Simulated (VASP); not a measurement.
# Al4Ag (Im-3m) in VASP: further runs

Al4Ag is run at these levels: PBE; tasks: relaxation of cell and atoms, single point.

All numbers are computed with VASP 6.6.1; they aren't measurements. Logs are shortened: lines on timing, memory, paths and dates and some standing lists are left out, and cuts for length are marked.

### Step 1. The cell of the first run

The structure is cubic, space group Im-3m (No. 229). Conventional cell: a = 5.414 Å, b = 5.414 Å, c = 5.414 Å, α = 90.00°, β = 90.00°, γ = 90.00°. Al (site symmetry -3m) has 2 Ag at 2.34 Å and 6 Al at 2.71 Å within 3.1 Å. Ag (site symmetry m-3m) has 8 Al at 2.34 Å within 3.1 Å.

The cell was generated, and may not be a known phase.

### Step 2. Relaxation of cell and atoms, PBE

Contents of INCAR:

```
  PREC = Accurate
  ENCUT = 500
  EDIFF = 1E-7
  ISMEAR = 0
  SIGMA = 0.1
  LREAL = False
  LASPH = True
  NELM = 120
  ALGO = Normal
  ISIF = 3
  LWAVE = False
  LCHARG = False
  GGA = PE
  IBRION = 2
  NSW = 90
  EDIFFG = -0.04
  GGA_COMPAT = False
  NELMIN = 4
```

Contents of KPOINTS:

```
Automatic mesh
0
Gamma
  4 4 4
```

Contents of POSCAR:

```
Al4Ag
1.0
   -2.7071985100      2.7071985100      2.7071985100
    2.7071985100     -2.7071985100      2.7071985100
    2.7071985100      2.7071985100     -2.7071985100
Al Ag
4 1
Direct
    0.0000000000      0.0000000000      0.5000000000
    0.5000000000      0.0000000000      0.0000000000
    0.5000000000      0.5000000000      0.5000000000
    0.0000000000      0.5000000000      0.0000000000
    0.0000000000      0.0000000000      0.0000000000
```

Potentials or basis: VASP PAW PBE potentials, release 64 (Al, Ag).

Command:

```
$ cat potpaw_PBE.64/Al/POTCAR potpaw_PBE.64/Ag/POTCAR > POTCAR
$ mpirun -np 1 vasp_std > vasp.out
```

OUTCAR:

```text
PREC = Accurate
   ENCUT = 500
   EDIFF = 1E-7
   ISMEAR = 0
   LREAL = False
   LASPH = True
   NELM = 120
   ISIF = 3
   GGA = PE
   IBRION = 2
   NSW = 90
   EDIFFG = -0.04
   NELMIN = 4

 ion  position               nearest neighbor table
   1  0.000  0.000  0.500-   5 2.34   5 2.34   4 2.71   2 2.71   3 2.71   4 2.71   2 2.71   3 2.71

   2  0.500  0.000  0.000-   5 2.34   5 2.34   4 2.71   1 2.71   3 2.71   3 2.71   1 2.71   4 2.71

   3  0.500  0.500  0.500-   5 2.34   5 2.34   4 2.71   1 2.71   2 2.71   4 2.71   1 2.71   2 2.71

   4  0.000  0.500  0.000-   5 2.34   5 2.34   3 2.71   1 2.71   2 2.71   1 2.71   3 2.71   2 2.71

   5  0.000  0.000  0.000-   1 2.34   2 2.34   3 2.34   4 2.34   1 2.34   4 2.34   2 2.34   3 2.34

  LATTYP: Found a body centered cubic cell.
 ALAT       =     5.4143970200

  Lattice vectors:

 A1 = (  -2.7071985100,   2.7071985100,   2.7071985100)
 A2 = (   2.7071985100,  -2.7071985100,   2.7071985100)
 A3 = (   2.7071985100,   2.7071985100,  -2.7071985100)

Analysis of symmetry for initial positions (statically):
=====================================================================
 Subroutine PRICEL returns:
 Original cell was already a primitive cell.

 Routine SETGRP: Setting up the symmetry group for a
 body centered cubic supercell.

 Subroutine GETGRP returns: Found 48 space group operations
 (whereof 48 operations were pure point group operations)
 out of a pool of 48 trial point group operations.

The static configuration has the point symmetry O_h .

Analysis of symmetry for dynamics (positions and initial velocities):
=====================================================================
 Subroutine PRICEL returns:
 Original cell was already a primitive cell.

 Routine SETGRP: Setting up the symmetry group for a
 body centered cubic supercell.

 Subroutine GETGRP returns: Found 48 space group operations
 (whereof 48 operations were pure point group operations)
 out of a pool of 48 trial point group operations.

The dynamic configuration has the point symmetry O_h .

 Subroutine INISYM returns: Found 48 space group operations
 (whereof 48 operations are pure point group operations),
 and found     1 'primitive' translations

----------------------------------------------------------------------------------------

                                     Primitive cell

  volume of cell :      79.3634

  direct lattice vectors                    reciprocal lattice vectors
    -2.707198510  2.707198510  2.707198510     0.000000000  0.184692773  0.184692773
     2.707198510 -2.707198510  2.707198510     0.184692773  0.000000000  0.184692773
     2.707198510  2.707198510 -2.707198510     0.184692773  0.184692773  0.000000000

  length of vectors
     4.689005365  4.689005365  4.689005365     0.261195025  0.261195025  0.261195025

  position of ions in fractional coordinates (direct lattice)
     0.000000000  0.000000000  0.500000000
     0.500000000  0.000000000  0.000000000
     0.500000000  0.500000000  0.500000000
     0.000000000  0.500000000  0.000000000
     0.000000000  0.000000000  0.000000000

  ion indices of the primitive-cell ions
   primitive index   ion index
                 1           1
                 2           2
                 3           3
                 4           4
                 5           5

----------------------------------------------------------------------------------------

 KPOINTS: Automatic mesh

Automatic generation of k-mesh.
 Grid dimensions read from file:
 generate k-points for:    4    4    4

 Generating k-lattice:

  Cartesian coordinates                     Fractional coordinates (reciprocal lattice)
     0.000000000  0.046173193  0.046173193     0.250000000  0.000000000  0.000000000
     0.046173193  0.000000000  0.046173193     0.000000000  0.250000000  0.000000000
     0.046173193  0.046173193  0.000000000     0.000000000  0.000000000  0.250000000

  Length of vectors
     0.065298756  0.065298756  0.065298756

  Shift w.r.t. Gamma in fractional coordinates (k-lattice)
     0.000000000  0.000000000  0.000000000

 Subroutine IBZKPT returns following result:
 ===========================================

 Found      8 irreducible k-points:

 Following reciprocal coordinates:
            Coordinates               Weight
  0.000000  0.000000  0.000000      1.000000
  0.250000  0.000000  0.000000     12.000000
  0.500000  0.000000  0.000000      6.000000
  0.250000  0.250000  0.000000     24.000000
  0.250000  0.250000  0.250000      2.000000
 -0.250000  0.250000  0.250000      6.000000
  0.500000  0.500000  0.250000     12.000000
  0.500000  0.500000  0.500000      1.000000
   k-points           NKPTS =      8   k-points in BZ     NKDIM =      8   number of bands    NBANDS=     15
   number of dos      NEDOS =    301   number of ions     NIONS =      5
   total plane-waves  NPLWV =  46656
   dimension x,y,z NGX =    36 NGY =   36 NGZ =   36
   dimension x,y,z NGXF=    72 NGYF=   72 NGZF=   72
   ions per type =               4   1
   NGX,Y,Z   is equivalent  to a cutoff of  12.76, 12.76, 12.76 a.u.
   NGXF,Y,Z  is equivalent  to a cutoff of  25.53, 25.53, 25.53 a.u.
 SYSTEM =  unknown system
   PREC   = accura    normal or accurate (medium, high low for compatibility)
   ISTART =      0    job   : 0-new  1-cont  2-samecut
   ICHARG =      2    charge: 1-file 2-atom 10-const
   ISPIN  =      1    spin polarized calculation?
   LNONCOLLINEAR =      F non collinear calculations
   LSORBIT =      F    spin-orbit coupling
   LASPH  =      T    aspherical Exc in radial PAW
   ENCUT  =  500.0 eV  36.75 Ry    6.06 a.u.   8.55  8.55  8.55*2*pi/ulx,y,z
   NELM   =    120;   NELMIN=  4; NELMDL= -5     # of ELM steps
   EDIFF  = 0.1E-06   stopping-criterion for ELM
   LREAL  =      F    real-space projection
   EDIFFG = -.4E-01   stopping-criterion for IOM
   NSW    =     90    number of steps for IOM
   IBRION =      2    ionic relax: 0-MD 1-quasi-New 2-CG
   NFREE  =      1    steps in history (QN), initial steepest desc. (CG)
   ISIF   =      3    stress and relaxation
   ISYM   =      2    0-nonsym 1-usesym 2-fastsym
   POTIM  = 0.5000    time-step for ionic-motion
   TEBEG  =    0.0;   TEEND  =   0.0 temperature during run
   PSTRESS=    0.0 pullay stress
   NELECT =      23.0000    total number of electrons
   NUPDOWN=      -1.0000    fix difference up-down
   EMIN   =  10.00;   EMAX   =-10.00  energy-range for DOS
   EFERMI =   0.00;   METHOD = LEGACY
   ISMEAR =     0;   SIGMA  =   0.10  broadening in eV -4-tet -1-fermi 0-gaus
   EFERMI_NEDOS =   21; number of points for ismear=-14 and -15
   IALGO  =     38    algorithm
   IMIX   =      4    mixing-type and parameters
     AMIX     =   0.40;   BMIX     =  1.00
     AMIX_MAG =   1.60;   BMIX_MAG =  1.00
  volume/ion in A,a.u.               =      15.87       107.11
  Fermi-wavevector in a.u.,A,eV,Ry     =   1.083371  2.047275 15.969069  1.173693
  Thomas-Fermi vector in A             =   2.219436
   LORBIT       =      0    0 simple, 1 ext, 2 COOP (PROOUT), +10 PAW based schemes
   GGA     = PE    functional components
   LHFCALC =     F    Hartree Fock is set to
   AEXX    =    0.0000 exact exchange contribution
   IVDW    =     0    specifies the selected vdW correction
   LEPSILON=     F    determine dielectric tensor
   LRPA    =     F    only Hartree local field effects (RPA)
 conjugate gradient relaxation of ions
 non-spin polarized calculation
 Gauss-broadening in eV      SIGMA  =   0.10
  energy-cutoff  :      500.00
  volume of cell :       79.36
 maximum number of plane-waves:      2034
 NGX is ok and might be reduce to    36

--------------------------------------- Ionic step        1  -------------------------------------------

 number of electron      23.0000005 magnetization

 Free energy of the ion-electron system (eV)
  ---------------------------------------------------
  ext. energy  EPLUGINS =         0.00000000
  ---------------------------------------------------
  free energy    TOTEN  =       -13.92576412 eV

  energy without entropy =      -13.90630233  energy(sigma->0) =      -13.91603323

 E-fermi :   9.0051     XC(G=0): -10.6596

 val. band max:        8.9146761845   @ k =   0.5000   0.5000   0.2500
 cond. band min:       9.0250579439   @ k =   0.5000   0.0000   0.0000
 fundamental gap:      0.1103817594
 Fermi energy:         9.0051156578

 k-point     1 :       0.0000    0.0000    0.0000
  band No.  band energies     occupation
      1      -2.4508      2.00000
      2       0.0589      2.00000
      3       0.0589      2.00000
      4       0.0589      2.00000
      5       0.9071      2.00000
      6       0.9071      2.00000
      7       6.2521      2.00000
      8       6.2521      2.00000
      9       6.2521      2.00000
     10       7.6222      2.00000
     11       7.6222      2.00000
     12       7.6222      2.00000
     13       9.1182      0.10983
     14       9.4657      0.00000
     15       9.4657      0.00000
[... 336 lines left out ...]
 POSITION                                       TOTAL-FORCE (eV/Angst)
 -----------------------------------------------------------------------------------
     -1.56994      4.70982      1.56994        -0.000000     -0.000000      0.000000
      1.56994      4.70982     -1.56994        -0.000000      0.000000     -0.000000
      1.56994      1.56994      1.56994         0.000000     -0.000000      0.000000
      1.56994     -1.56994      1.56994        -0.000000      0.000000     -0.000000
      0.00000      0.00000      0.00000        -0.000000      0.000000      0.000000
 -----------------------------------------------------------------------------------
    total drift:                                0.000000      0.000000     -0.000000

  FREE ENERGIE OF THE ION-ELECTRON SYSTEM (eV)
  ---------------------------------------------------
  free  energy   TOTEN  =       -15.6165744829 eV

  energy  without entropy=      -15.6069306946  energy(sigma->0) =      -15.61175259

--------------------------------------- Ionic step        3  -------------------------------------------

 number of electron      23.0000012 magnetization

 Free energy of the ion-electron system (eV)
  ---------------------------------------------------
  ext. energy  EPLUGINS =         0.00000000
  ---------------------------------------------------
  free energy    TOTEN  =       -16.02236186 eV

  energy without entropy =      -16.01591948  energy(sigma->0) =      -16.01914067

 E-fermi :   6.0038     XC(G=0):  -9.5297

 val. band max:        5.8085505777   @ k =  -0.2500   0.2500   0.2500
 cond. band min:       6.0437622628   @ k =  -0.2500   0.2500   0.2500
 fundamental gap:      0.2352116850
 Fermi energy:         6.0038272618

 k-point     1 :       0.0000    0.0000    0.0000
  band No.  band energies     occupation
      1      -3.5851      2.00000
      2      -1.2135      2.00000
      3      -1.2135      2.00000
      4      -1.2135      2.00000
      5      -0.4929      2.00000
      6      -0.4929      2.00000
      7       3.7768      2.00000
      8       3.7768      2.00000
      9       3.7768      2.00000
     10       5.0313      2.00000
     11       5.0313      2.00000
     12       5.0313      2.00000
     13       5.3131      2.00000
     14       5.3131      2.00000
     15       5.3131      2.00000
[... 146 lines left out ...]
 POSITION                                       TOTAL-FORCE (eV/Angst)
 -----------------------------------------------------------------------------------
      1.48770      1.48770     -1.48770        -0.000000      0.000000      0.000000
     -1.48770      1.48770      1.48770         0.000000      0.000000     -0.000000
      1.48770      1.48770      1.48770        -0.000000      0.000000     -0.000000
      1.48770     -1.48770      1.48770         0.000000     -0.000000     -0.000000
      0.00000      0.00000      0.00000        -0.000000      0.000000     -0.000000
 -----------------------------------------------------------------------------------
    total drift:                               -0.000000     -0.000000     -0.000000

  FREE ENERGIE OF THE ION-ELECTRON SYSTEM (eV)
  ---------------------------------------------------
  free  energy   TOTEN  =       -16.0223618590 eV

  energy  without entropy=      -16.0159194839  energy(sigma->0) =      -16.01914067

 reached required accuracy - stopping structural energy minimisation
```

Run time: 47 s. Hardware: 1 thread of Intel Xeon (Emerald Rapids), shared host; peak memory 0.21 GiB.

What came out:

- Free energy: -16.0224 eV
- Relaxed volume: 21.07 Å³/atom
- Relaxed cell: a = 5.154 Å, b = 5.154 Å, c = 5.154 Å, α = 109.47°, β = 109.47°, γ = 109.47°
- Space group after relaxing (to 0.1 Å): Im-3m (No. 229)
- Energy gained by relaxing: 419.3 meV/atom
- Ionic steps: 3
- Pressure after relaxing: 0.1 GPa

Step by step:
```
step  energy change (eV)  largest force (eV/Å)  pressure (GPa)  volume (Å³)
   1              0.0000                0.0000           33.44        79.36
   2             -1.6908                0.0000           -6.36       123.82
   3             -2.0966                0.0000            0.10       105.37
```

Final structure:
```yaml
crystal:
  lattice:
    - [-2.97541, 2.97541, 2.97541]
    - [2.97541, -2.97541, 2.97541]
    - [2.97541, 2.97541, -2.97541]
  atoms:
    - { symbol: Al, position: [0.00000, 0.00000, 0.50000] }
    - { symbol: Al, position: [0.50000, 0.00000, 0.00000] }
    - { symbol: Al, position: [0.50000, 0.50000, 0.50000] }
    - { symbol: Al, position: [0.00000, 0.50000, 0.00000] }
    - { symbol: Ag, position: [0.00000, 0.00000, 0.00000] }
```

Caveat: the k points lie up to 0.37 Å⁻¹ apart in the final cell; the volume moved by over 15 % at a fixed basis, so the end points are rough; the highest band isn't always empty, so the run may have too few bands.

### Step 3. Single point, PBE

This run uses another cell than the first one, of 21.14 Å³/atom.

Contents of INCAR:

```
PREC = Accurate ; ENCUT = 500
EDIFF = 1E-6 ; ISMEAR = 0
SIGMA = 0.1 ; LREAL = False
LASPH = True ; NELM = 120
ALGO = Normal ; ISIF = 2
LWAVE = False ; LCHARG = False
GGA = PE ; NBANDS = 20
GGA_COMPAT = False
```

KPOINTS is that of step 2.

POSCAR, as its differences from that of step 2:

```diff
@@ -2,5 +2,5 @@
 1.0
-   -2.7071985100      2.7071985100      2.7071985100
-    2.7071985100     -2.7071985100      2.7071985100
-    2.7071985100      2.7071985100     -2.7071985100
+   -2.9785312649      2.9785312649      2.9785312649
+    2.9785312649     -2.9785312649      2.9785312649
+    2.9785312649      2.9785312649     -2.9785312649
 Al Ag
```

Potentials or basis: VASP PAW PBE potentials, release 64 (Al, Ag).

Command:

```
$ cat potpaw_PBE.64/Al/POTCAR potpaw_PBE.64/Ag/POTCAR > POTCAR
$ mpirun -np 1 vasp_std > vasp.out
```

Wall time 32 s (1 thread of Intel Xeon 8481C, shared host); peak memory 0.23 GiB.

It converged, with:

```
Free energy            : -16.0257 eV
Pressure               : 0.0 GPa
Band gap on the k mesh : zero (an odd number of electrons rules out a gap without spin polarisation)
```

Levels at points of the mesh, in eV from the Fermi level:
| k point | band 9 | band 10 | band 11 | band 12 | band 13 | band 14 |
| --- | --- | --- | --- | --- | --- | --- |
| (0.00, 0.00, 0.00) | -2.21 | -0.96 | -0.96 | -0.96 | -0.69 | -0.69 |
| (0.50, 0.00, 0.00) | -2.55 | -2.32 | -2.00 | 0.19 | 1.42 | 1.72 |
| (0.50, 0.50, 0.50) | -5.92 | -2.92 | -2.92 | 2.29 | 2.29 | 2.29 |

Caveat: the k points lie up to 0.37 Å⁻¹ apart, too coarse for converged energies and pressures of a metal.

The gap in the log of VASP goes by the Fermi energy; the results here count the filled bands.

A second look at the settings:

The output of one of the VASP runs behind these results (Al4Ag, PBE, 4×4×4 mesh) holds a warning:

```
Your highest band is occupied at some k-points! Unless you are
performing a calculation for an insulator or semiconductor, without
unoccupied bands, you have included TOO FEW BANDS!! Please increase
the parameter NBANDS in file INCAR to ensure that the highest band
is unoccupied at all k-points. It is always recommended to include
a few unoccupied bands to accelerate the convergence of
molecular-dynamics runs (even for insulators or semiconductors),
since the presence of unoccupied bands improves wavefunction
prediction and helps to suppress 'band-crossings'.
```

With 15 bands the highest one wasn't always empty. A run without an empty band can't tell whether further states should be occupied, and if they should, its results are off.

The run was repeated with this line in the INCAR, all else as before:

```
NBANDS = 21
```

The warning no longer appears.

|  | first run | second run |
| --- | --- | --- |
| energy per atom, σ → 0 (eV) | -3.2038 | -3.2038 |
| relaxed volume per atom (Å³) | 21.07 | 21.07 |
| relaxed length of the first cell vector (Å) | 5.154 | 5.154 |

Here the values hardly move, which could only be known by checking.

Both runs used VASP 6.6.1, the later one in a build with local bug fixes. The second took 39 s on one core of an Intel Xeon Platinum 8375C, on a shared host.
